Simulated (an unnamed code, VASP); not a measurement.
# RbCl: VASP beside the unnamed code

Wanted: the spread between two codes on one cell, functional and k mesh. The cell is taken from a series of runs on this material, whose earlier steps may have relaxed, scaled, displaced or heated it; both programs get it as it stands.

Method: plane waves, with VASP 6.6.1 beside it; LDA, in the unnamed code.

## (1) Starting point

The structure is cubic, space group Pm-3m (No. 221). Conventional cell: a = 3.936 Å, b = 3.936 Å, c = 3.936 Å, α = 90.00°, β = 90.00°, γ = 90.00°. Nearest to Rb lie 8 Cl at 3.41 Å. Nearest to Cl lie 8 Rb at 3.41 Å. Farther neighbours and most contacts between anions are not listed.

## (2) VASP: G0W0 gap, LDA

Quasiparticle shifts depend on high empty states and on the cores, so they are the hardest test of two PAW sets.

Lines of VASP's logs that name or quote its potential files are left out.

The run reads the wave functions of an earlier VASP run, which isn't shown here.

File INCAR:

```
SYSTEM = RbCl
PREC = Accurate
ENCUT = 300
ISMEAR = 0
SIGMA = 0.01
LREAL = .FALSE.
GGA = CA
NBANDS = 48
ALGO = EVGW0
NELMGW = 1
ENCUTGW = 114.29
NOMEGA = 64
PRECFOCK = Fast
NBANDSGW = 16
LWAVE = .FALSE.
LCHARG = .FALSE.
```

File POSCAR:

```
RbCl
1.0
    3.9359705100      0.0000000000      0.0000000000
    0.0000000000      3.9359705100      0.0000000000
    0.0000000000      0.0000000000      3.9359705100
Rb Cl
1 1
Direct
    0.0000000000      0.0000000000      0.0000000000
    0.5000000000      0.5000000000      0.5000000000
```

File KPOINTS:

```
Automatic mesh
0
Gamma
2 2 2
0 0 0
```

Potentials, in the order of the species: Rb_sv_GW and Cl_GW (LDA family, release 64).

On the command line:

```bash
> export OMP_NUM_THREADS=3
> mpirun -np 1 vasp_std
```

Numbers of over 12 decimals in the logs are rounded to 6 here.

The program printed:

```text
[banner, memory and clock lines left out]
running    1 mpi-ranks, on    1 nodes
 distrk:  each k-point on    1 cores,    1 groups
 distr:  one band on    1 cores,    1 groups
 Offloading initialized ...    1 GPUs detected
 POSCAR found type information on POSCAR RbCl
 POSCAR found :  2 types and       2 ions
|                                                                             |
|           W    W    AA    RRRRR   N    N  II  N    N   GGGG   !!!           |
|           W    W   A  A   R    R  NN   N  II  NN   N  G    G  !!!           |
|           W    W  A    A  R    R  N N  N  II  N N  N  G       !!!           |
|           W WW W  AAAAAA  RRRRR   N  N N  II  N  N N  G  GGG   !            |
|           WW  WW  A    A  R   R   N   NN  II  N   NN  G    G                |
|           W    W  A    A  R    R  N    N  II  N    N   GGGG   !!!           |
|                                                                             |
|     The default for ENCUTGWSOFT is different in this version of VASP.       |
|     please manually set ENCUTGWSOFT =114.29 in the INCAR file.              |
|                                                                             |

 LDA part: xc-table for (Slater(with rela. corr.)+CA(PZ))
 , standard interpolation
 found WAVECAR, reading the header
 POSCAR, INCAR and KPOINTS ok, starting setup
 FFT: planning ... GRIDC
 FFT: planning ... GRID_SOFT
 FFT: planning ... GRID
 reading WAVECAR
 the WAVECAR file was read successfully
 initial charge from wavefunction

 The Fermi energy was updated, please check that it is located mid-gap
 values below the HOMO (VB) or above the LUMO (CB) will cause erroneous energies
 E-fermi :   2.0101

 calculate exact exchange contribution
 the WAVEDER file was read successfully
energies w=
    0.000    0.000    0.642    0.000    1.283    0.000    1.921    0.000
    2.554    0.000    3.183    0.000    3.805    0.000    4.419    0.000
    5.026    0.000    5.625    0.000    6.216    0.000    6.799    0.000
[... 3 lines left out ...]
   13.885    0.000   14.427    0.000   14.974    0.000   15.528    0.000
   16.091    0.000   16.666    0.000   17.253    0.000   17.855    0.000
   18.474    0.000   19.114    0.000   19.776    0.000   20.465    0.000
   21.184    0.000   21.936    0.000   22.728    0.000   23.564    0.000
   24.451    0.000   25.396    0.000   26.408    0.000   27.497    0.000
   28.675    0.000   29.957    0.000   31.361    0.000   32.908    0.000
   34.624    0.000   36.543    0.000   38.708    0.000   41.171    0.000
   44.003    0.000   47.298    0.000   51.181    0.000   55.827    0.000
   61.489    0.000   68.537    0.000   77.548    0.000   89.463    0.000
  105.936    0.000  130.157    0.000  169.195    0.000  242.431    0.000
 responsefunction array rank=     174
 LDA part: xc-table for (Slater(with rela. corr.)+CA(PZ))
 , standard interpolation

 allocating  64 responsefunctions rank=   174
 shmem allocating  64 responsefunctions rank=   174
 response function shared by NCSHMEM nodes    1
 Doing            64  frequencies on each core in blocks of            64
NQ=   1    0.0000    0.0000    0.0000,
|.........|.........|.........|.........|.........|.........|.........|.........
 performed         11000 updates of chi_q(r,r)
 total number of BLAS operations          2.63 Gflops
NQ=   2    0.5000    0.0000    0.0000,
|.........|.........|.........|.........|.........|.........|.........|.........
 performed         28000 updates of chi_q(r,r)
 total number of BLAS operations          6.85 Gflops
NQ=   3    0.5000    0.5000    0.0000,
|.........|.........|.........|.........|.........|.........|.........|.........
 performed         45000 updates of chi_q(r,r)
 total number of BLAS operations         10.78 Gflops
NQ=   4    0.5000    0.5000    0.5000,
|.........|.........|.........|.........|.........|.........|.........|.........
 performed         56000 updates of chi_q(r,r)
 total number of BLAS operations         13.09 Gflops
 resolving degeneracies of screened two electron integrals

 calculate QP shifts <psi_nk| G(iteration)W_0 |psi_nk>: iteration 1
 entering main loop
```

Parts of OUTCAR (step 2):

```text
ion  position               nearest neighbor table
   1  0.000  0.000  0.000-
   2  0.500  0.500  0.500-

  LATTYP: Found a simple cubic cell.
 ALAT       =     3.9359705100

 Subroutine GETGRP returns: Found 48 space group operations
 (whereof 48 operations were pure point group operations)

The static configuration has the point symmetry O_h .

 Found      4 irreducible k-points:

   k-points           NKPTS =      4   k-points in BZ     NKDIM =      8   number of bands    NBANDS=     48

   dimension x,y,z NGX =    24 NGY =   24 NGZ =   24
   dimension x,y,z NGXF=    48 NGYF=   48 NGZF=   48

   ENCUT  =  300.0 eV  22.05 Ry    4.70 a.u.   5.56  5.56  5.56*2*pi/ulx,y,z

   NELECT =      16.0000    total number of electrons

  energy-cutoff  :      300.00
  volume of cell :       60.98
      direct lattice vectors                 reciprocal lattice vectors
     3.935970510  0.000000000  0.000000000     0.254066944  0.000000000  0.000000000
     0.000000000  3.935970510  0.000000000     0.000000000  0.254066944  0.000000000
     0.000000000  0.000000000  3.935970510     0.000000000  0.000000000  0.254066944

 k-points in reciprocal lattice and weights: Automatic mesh
   0.00000000  0.00000000  0.00000000       0.125
   0.50000000  0.00000000  0.00000000       0.375
   0.50000000  0.50000000  0.00000000       0.375
   0.50000000  0.50000000  0.50000000       0.125

 E-fermi :   2.0101

 QP shifts <psi_nk| G(iteration)W_0 |psi_nk>: iteration 1
 for sc-GW calculations column KS-energies equals QP-energies in previous step
 and V_xc(KS)=  KS-energies - (<T + V_ion + V_H > + <T+V_H+V_ion>^1  + <V_x>^1)
 k-point   1 :       0.0000    0.0000    0.0000
  band No.  KS-energies  QP-energies   sigma(KS)   V_xc(KS)     V^pw_x(r,r')   Z            occupation Imag(sigma)
    ...
      5      -8.7401     -10.6153     -17.7019     -15.3244     -20.9797       0.7887       2.0000       0.1073
      6      -0.3104      -1.4274     -15.7233     -14.2684     -18.7535       0.7678       2.0000       0.0991
      7      -0.3104      -1.4274     -15.7233     -14.2684     -18.7535       0.7678       2.0000       0.0991
      8      -0.3104      -1.4274     -15.7233     -14.2684     -18.7535       0.7678       2.0000       0.0991
      9       4.2305       5.5601      -6.8503      -8.4689      -3.5473       0.8214       0.0000      -0.0645
     10       5.5926       7.0880      -6.4188      -8.1903      -3.2691       0.8441       0.0000      -0.0729
     11       5.5926       7.0880      -6.4188      -8.1903      -3.2691       0.8441       0.0000      -0.0729
     12      10.4909      12.7326      -8.0238     -10.7540      -4.7358       0.8211       0.0000      -0.0860
    ...

 k-point   2 :       0.5000    0.0000    0.0000
  band No.  KS-energies  QP-energies   sigma(KS)   V_xc(KS)     V^pw_x(r,r')   Z            occupation Imag(sigma)
    ...
      5      -8.6663     -10.5377     -17.7909     -15.4277     -21.0483       0.7919       2.0000       0.1122
      6      -1.8469      -3.1199     -13.9818     -12.3408     -16.8029       0.7758       2.0000       0.0982
      7      -0.4289      -1.5693     -15.5093     -14.0242     -18.5262       0.7679       2.0000       0.1070
      8      -0.4289      -1.5693     -15.5093     -14.0242     -18.5262       0.7679       2.0000       0.1070
      9       6.9336       8.4413      -6.6196      -8.5471      -3.2268       0.7822       0.0000      -0.0655
     10       7.5192       9.1427      -8.4592     -10.4758      -5.1810       0.8051       0.0000      -0.0841
     11       7.6771       9.1690      -7.2700      -9.1022      -3.9240       0.8143       0.0000      -0.0805
     12       9.1945      10.6577      -6.3012      -8.0817      -3.0197       0.8218       0.0000      -0.0771
    ...

 k-point   3 :       0.5000    0.5000    0.0000
  band No.  KS-energies  QP-energies   sigma(KS)   V_xc(KS)     V^pw_x(r,r')   Z            occupation Imag(sigma)
    ...
      5      -8.6148     -10.4854     -17.8589     -15.4952     -21.1098       0.7914       2.0000       0.1048
      6      -1.0915      -2.2868     -15.1393     -13.5727     -18.0920       0.7630       2.0000       0.0915
      7      -1.0915      -2.2868     -15.1393     -13.5727     -18.0920       0.7630       2.0000       0.0915
      8      -0.2103      -1.3236     -15.7914     -14.3371     -18.8477       0.7655       2.0000       0.1028
      9       5.5114       6.9670      -6.4572      -8.1988      -3.2515       0.8358       0.0000      -0.0735
     10       6.3222       7.8713      -6.9636      -8.8468      -3.7759       0.8226       0.0000      -0.0676
     11       8.3062      10.1423      -7.3325      -9.5827      -4.1556       0.8160       0.0000      -0.0696
     12       8.3062      10.1423      -7.3325      -9.5827      -4.1556       0.8160       0.0000      -0.0696
    ...

 k-point   4 :       0.5000    0.5000    0.5000
  band No.  KS-energies  QP-energies   sigma(KS)   V_xc(KS)     V^pw_x(r,r')   Z            occupation Imag(sigma)
    ...
      5      -9.0830     -10.9872     -17.3468     -14.9372     -20.5831       0.7902       2.0000       0.1217
      6      -1.5085      -2.7877     -14.4413     -12.7970     -17.3533       0.7780       2.0000       0.0986
      7      -1.5085      -2.7877     -14.4413     -12.7970     -17.3533       0.7780       2.0000       0.0986
      8      -1.5085      -2.7877     -14.4413     -12.7970     -17.3533       0.7780       2.0000       0.0986
      9       9.0115      10.5871      -7.1491      -9.0990      -3.8493       0.8081       0.0000      -0.0834
     10       9.0115      10.5871      -7.1491      -9.0990      -3.8493       0.8081       0.0000      -0.0834
     11       9.0115      10.5871      -7.1491      -9.0990      -3.8493       0.8081       0.0000      -0.0834
     12       9.2249      11.1637      -8.8141     -11.2388      -5.5108       0.7996       0.0000      -0.0928
    ...
```

## (3) the unnamed code: G0W0 gap, LDA

The unnamed code runs on its default PAW (the set named soft_2) files.

The same cell, functional (in two slightly different forms) and mesh now go to the unnamed code, which takes its cutoff from its data sets.

File input.yaml:

```yaml
crystal:
  lattice:
    - [3.93597051, 0.0, 0.0]
    - [0.0, 3.93597051, 0.0]
    - [0.0, 0.0, 3.93597051]
  atoms:
    - { symbol: Rb, position: [0.0, 0.0, 0.0] }
    - { symbol: Cl, position: [0.5, 0.5, 0.5] }
kpoints:
  mp_grid: { grid: [2, 2, 2] }
hamiltonian:
  xc: lda
scf:
  occupations: { method: fixed }
gw:
  n_empty_bands: 40
  ecut_chi: 114.29
  qp_bands: [v2, c2]
  qp_kpoints: [[0.5, 0.5, 0.0], [0.0, 0.0, 0.0]]
  screening: { model: contour_deformation }
```

On the command line:

```bash
> dft run input.yaml --threads 1 --pin off --max-ram 2764MiB --backend cpu --events-out ev --progress --plain --runs-dir out
```

The program printed:

```text
Engine: dft, x86_64-unknown-linux-gnu
Pseudopotentials: kind: paw
Pseudopotential: Rb, paw, valence charge 9, recommended cutoff 420 eV (normal), Rb.paw
Pseudopotential: Cl, paw, valence charge 7, recommended cutoff 420 eV (normal), Cl.paw
Functional definition: SPW92
  exchange = slater_x
  correlation = pw_c
Crystal: 2 atoms, lattice volume = 60.976 Å³
Basis set: ecut = 420 eV, 1213 PW (Γ)
Bands: 12, of which v1, the nominal top of the filled ones, is band 8 counted from 1 (7 counted from 0)
Symmetry: 48 space group operations
Space group: Pm-3m (ITA 221), of the structure as read, at distance tolerance 3.9e-5 Å
k-points: 4 of 8
Non-local potential: Rb, projectors of the file, l = 0: 3, l = 1: 2, l = 2: 2
Non-local potential: Cl, projectors of the file, l = 0: 2, l = 1: 2, l = 2: 2
PAW form: soft (Blöchl's): semilocal exchange-correlation on the pseudo side does not see the compensation charge
PAW frozen core: Rb, regenerated for the run's functional, and the local potential with it (the file was generated under x = pbe(κ = 0.804, μ = 0.219515), c = pbe(β = 0.066725))
PAW frozen core: Cl, regenerated for the run's functional, and the local potential with it (the file was generated under x = pbe(κ = 0.804, μ = 0.219515), c = pbe(β = 0.066725))
PAW one-centre angular grid: Rb, 110 points (default); XC on 64 Gauss nodes
PAW one-centre angular grid: Cl, 110 points (default); XC on 64 Gauss nodes
Initial density: superposition of atomic densities (neutral atoms: chi_scale 0, normalization atom), corrected by the library's trained network
Initial wavefunctions: pseudopotential atomic-orbital guess
Functional: x = slater, c = lda
SCF iter   1: F=—  HF=-4218.516292 eV  |F-HF|=—  |Δ(HF+E_count)|=         —  Δρ=4.52e-3  dr2=5.34e-3  ethr=1.77e-3  ⟨swp⟩=5.2  Hψ=262  notcnv=0  defer=5
preconditioner: auto → none  [insulator: Δε(μ)=4.383 eV  Ē_g=13.486 eV  n_scr=6 (ndim 8)  ℏωp=17.8 eV  f_vac=0.000  ε∞_Penn≈2.7]
SCF iter   2: F=—  HF=-4218.514750 eV  |F-HF|=—  |Δ(HF+E_count)|=   1.54e-3  Δρ=2.21e-3  dr2=1.65e-3  ethr=3.33e-5  ⟨swp⟩=2.2  Hψ=97  notcnv=0  defer=6
SCF iter   3: F=—  HF=-4218.514828 eV  |F-HF|=—  |Δ(HF+E_count)|=   7.82e-5  Δρ=1.20e-3  dr2=1.42e-3  ethr=1.03e-5  ⟨swp⟩=2.5  Hψ=90  notcnv=0  defer=6
SCF iter   4: F=—  HF=-4218.514354 eV  |F-HF|=—  |Δ(HF+E_count)|=   4.74e-4  Δρ=3.29e-4  dr2=1.06e-4  ethr=8.89e-6  ⟨swp⟩=2.0  Hψ=68  notcnv=0  defer=6
SCF iter   5: F=—  HF=-4218.514314 eV  |F-HF|=—  |Δ(HF+E_count)|=   4.01e-5  Δρ=2.62e-5  dr2=5.32e-7  ethr=6.61e-7  ⟨swp⟩=2.2  Hψ=72  notcnv=0  defer=5
SCF iter   6: F=-4218.514314 eV  HF=-4218.514314 eV  |F-HF|=4.80e-10  |Δ(HF+E_count)|=   1.78e-7  Δρ=5.47e-6  dr2=8.70e-9  ethr=6.25e-10  ⟨swp⟩=5.0  Hψ=222  notcnv=0
SCF 1 converged in 6 iterations: F = -4218.514314 eV  dr2 = 8.70e-9
  greatest PAW one-centre occupation: 0.973 electrons in one spin orbital (limit 2), on the Rb atom at site 0 (counted from 0), in its partial waves of l = 0
NSCF: frozen V_eff on 4 k-points
G₀W₀ screening: q 1/4
[... further progress lines ...]
SCF converged after 6 iterations
Free energy (F): -4218.514314 eV
Harris-Foulkes:  -4218.514314 eV  (|F-HF|=4.80e-10)
Internal energy: -4218.514314 eV  (E = F + TS)
E sigma→0 (E₀):  -4218.514314 eV
Fermi energy:    2.466103 eV
--- Per-component energies (eV) ---
  E_band       = -90.220491
  E_kinetic    = 354.869400
  E_local      = -718.750615  (includes V_loc(G=0)·N_el)
  E_nonlocal   = 207.394805
  E_hartree    = 181.511264
  E_xc         = -235.558531
  E_vxc        = -258.611064  (∫ρ·V_xc dr)
  E_paw        = -3148.897565  (= ΣΔE_a)
  E_vpaw       = -38.146168  (= ΣTr[D̂ρ^β])
  E_aug_tail   = 0.000098  (compensation charges beyond the density's cutoff)
  E_ewald      = -859.544921
  E_core_change = 0.461751  (= ΣΔE_core)
  E_smearing   = -0.000000  (= −TS)
  E_closure    = -0.000000  (closes the sum)
  Σ components = -4218.514314   (vs F -4218.514314, Δ=0.00e0)
--- Band table (eV) ---
  k-point 0: bands = [... 4 lower, -6.0747, 2.3659, 2.3659, 2.3659, 6.8909, 8.2756, 8.2756, 13.1691]
  k-point 1: bands = [... 4 lower, -6.0012, 0.8290, 2.2477, 2.2477, 9.6194, 10.1896, 10.3409, 11.8591]
  k-point 2: bands = [... 4 lower, -5.9499, 1.5842, 1.5842, 2.4661, 8.1841, 9.0003, 10.9855, 10.9855]
  k-point 3: bands = [... 4 lower, -6.4165, 1.1701, 1.1701, 1.1701, 11.6715, 11.6715, 11.6715, 11.9080]
--- G₀W₀: contour deformation, 5 samples at zero and on the imaginary axis and 1 off it, 8 q-points, 40 empty bands' worth ---
  eigenvalues of the whole cell's RPA ε∞ on this k-mesh (on a slab, of 1 + 4πα/V) = 3.1625, 3.1625, 3.1625; static W/v taken at q = 0 is 0.316204
  bands read: the sum over 48 bands ends inside a degenerate multiplet in 2 slots, whose members it reads at an even weight; the widest, k=0: bands 48 to 50 (counted from 1) at 1/3 each
    ik  band        ε_KS         Σx   Σc(E_QP)       V_xc       Z   E_QP_lin       E_QP  E_QP is
     0     7      2.3659   -21.0213     3.3214   -16.5500  0.7790     1.1959     1.2161  root
     0     8      2.3659   -21.0213     3.3214   -16.5500  0.7790     1.1959     1.2161  root
     0     9      6.8909    -5.0917    -3.6225   -10.0348  0.8333     8.2342     8.2115  root
     0    10      8.2756    -3.7816    -3.4948    -8.7004  0.8352     9.7274     9.6996  root
     2     7      1.5842   -20.2062     3.2878   -15.7005  0.7790     0.3425     0.3664  root
     2     8      2.4661   -21.0830     3.3479   -16.5858  0.7783     1.2967     1.3169  root
     2     9      8.1841    -4.0611    -3.5449    -9.0148  0.8353     9.6198     9.5928  root
     2    10      9.0003    -4.6516    -3.5582    -9.7282  0.8329    10.5503    10.5186  root
```

Run time: 1.1 s. Hardware: 1 thread of Intel Xeon Platinum 8488C (Sapphire Rapids), shared host; peak memory 0.33 GiB.

The column dr2 measures how far the density is from self-consistency, as an energy; F and HF (Harris–Foulkes) agree once it is small.

## (4) Side by side

Known differences besides the potentials themselves: the two LDA forms differ slightly; fixed occupations in the unnamed code, narrow Gaussian smearing in VASP; the cutoff is 420 eV in the unnamed code and 300 eV in VASP; VASP's log shows a relativistic correction to its local exchange, the unnamed code's none; the unnamed code integrates over frequency by contour deformation, VASP on a grid of NOMEGA points; the unnamed code's G0W0 levels solve the quasiparticle equation, VASP's are linearised. Total energies have different zeros and are not compared.

The two programs side by side:

```tsv
quantity	unnamed code	VASP	difference
G0W0 gap on the mesh (eV)	6.89	6.88	+0.01
Kohn-Sham gap under it (eV)	4.42	4.44	-0.02
```

## (5) Results

| Quantity | Value |
| --- | --- |
| difference in G0W0 gap on the mesh (G0W0 gap, LDA) | 0.011 eV |

What this shows: The difference in G0W0 gap on the mesh is 0.011 eV (G0W0 gap, LDA). How closely two codes agree says nothing of how well the functional describes the real material.

## Rerun on a finer frequency grid

One setting of VASP's run of step 2 needs a second look, although the log doesn't warn of it: the frequency grid. The input set NOMEGA = 64 and nothing else about the grid, which reaches 242 eV with a spacing of 0.54 eV near 10 eV. Unless CSHIFT is set, fewer frequencies also mean a wider broadening of the response, and a wide broadening shifts the quasiparticle levels.

The rerun takes more frequencies, sets the end of the grid's dense part (OMEGAMAX), and fixes CSHIFT so that grid and broadening can be tested one at a time. After a fresh ground state and empty bands, the GW step runs with these changes:

```diff
-NOMEGA = 64
+NOMEGA = 768
+MAXMEM = 1400
+OMEGAMAX = 30
+CSHIFT = 0.2
```

MAXMEM only caps each rank's memory. Started by `mpirun -np 8 vasp_std`, it gives these band edges in OUTCAR:

```text
 k-point   3 :       0.5000    0.5000    0.0000
  band No.  KS-energies  QP-energies   sigma(KS)   V_xc(KS)     V^pw_x(r,r')   Z            occupation Imag(sigma)
    ...
      8      -0.2107      -1.3611     -15.8254     -14.3383     -18.8480       0.7736       2.0000       0.0435
    ...
 k-point   1 :       0.0000    0.0000    0.0000
  band No.  KS-energies  QP-energies   sigma(KS)   V_xc(KS)     V^pw_x(r,r')   Z            occupation Imag(sigma)
    ...
      9       4.2304       5.5631      -6.8611      -8.4689      -3.5472       0.8289       0.0000      -0.0365
```

The series that tests it:

| run | NOMEGA | OMEGAMAX (eV) | CSHIFT (eV) | spacing near 10 eV (eV) | gap (eV) |
| --- | --- | --- | --- | --- | --- |
| first run | 64 | default | default | 0.54 | 6.884 |
| the same again | 64 | default | default | 0.54 | 6.883 |
| test | 192 | 30 | 0.4 | 0.30 | 6.931 |
| test | 192 | 30 | 0.2 | 0.30 | 6.941 |
| test | 384 | 30 | 0.2 | 0.15 | 6.923 |
| rerun | 768 | 30 | 0.2 | 0.07 | 6.924 |

Doubling the grid from 384 to 768 points moves the gap by 1 meV. Halving the broadening from 0.4 to 0.2 eV moves it by 10 meV. The rerun is thus converged in the frequency integration to about 0.02 eV. The first run was on 1 × NVIDIA H100 80GB HBM3 (shared with other runs) with 1 MPI rank × 3 threads of AMD EPYC 7R13 (Zen 3), shared host. The new runs used another build of VASP 6.6.1, on 8 MPI ranks of AMD EPYC (Zen 3) in a virtual machine, shared host.

The quasiparticle gap on this mesh is 6.92 eV, not 6.88 eV: the first grid put it 0.04 eV too low. The GW correction to the starting gap is +2.48 eV in place of +2.44 eV. The smallest direct gap goes from 6.99 to 7.03 eV. Anything else that rests on VASP's first quasiparticle levels still carries the first grid's error. Convergence in the bands, the response cutoff and the k mesh is a separate matter, which this test doesn't settle.

Beside the unnamed code, whose run is unchanged:

| quantity (eV) | unnamed code | VASP, first | VASP, rerun | difference, first | difference, rerun |
| --- | --- | --- | --- | --- | --- |
| G0W0 gap | 6.89 | 6.88 | 6.92 | +0.01 | -0.03 |

The two programs' G0W0 gaps were 0.01 eV apart, and now are 0.03 eV apart. The difference has changed sign.

[Lines on the potential files, build, host, timing and source positions are cut from VASP's logs without a mark.]

[Logs are printed without paths, hosts, clocks, repeated set-up lines and the standing remarks that a program may print on its own settings, such as how far it seeks lower states.]

[Hosts, paths, dates, database ids (printed as entryN), source tags and the programs' standing remarks are cut or masked in the printed files.]

[VASP runs that did not converge can be left out without a line of their own.]
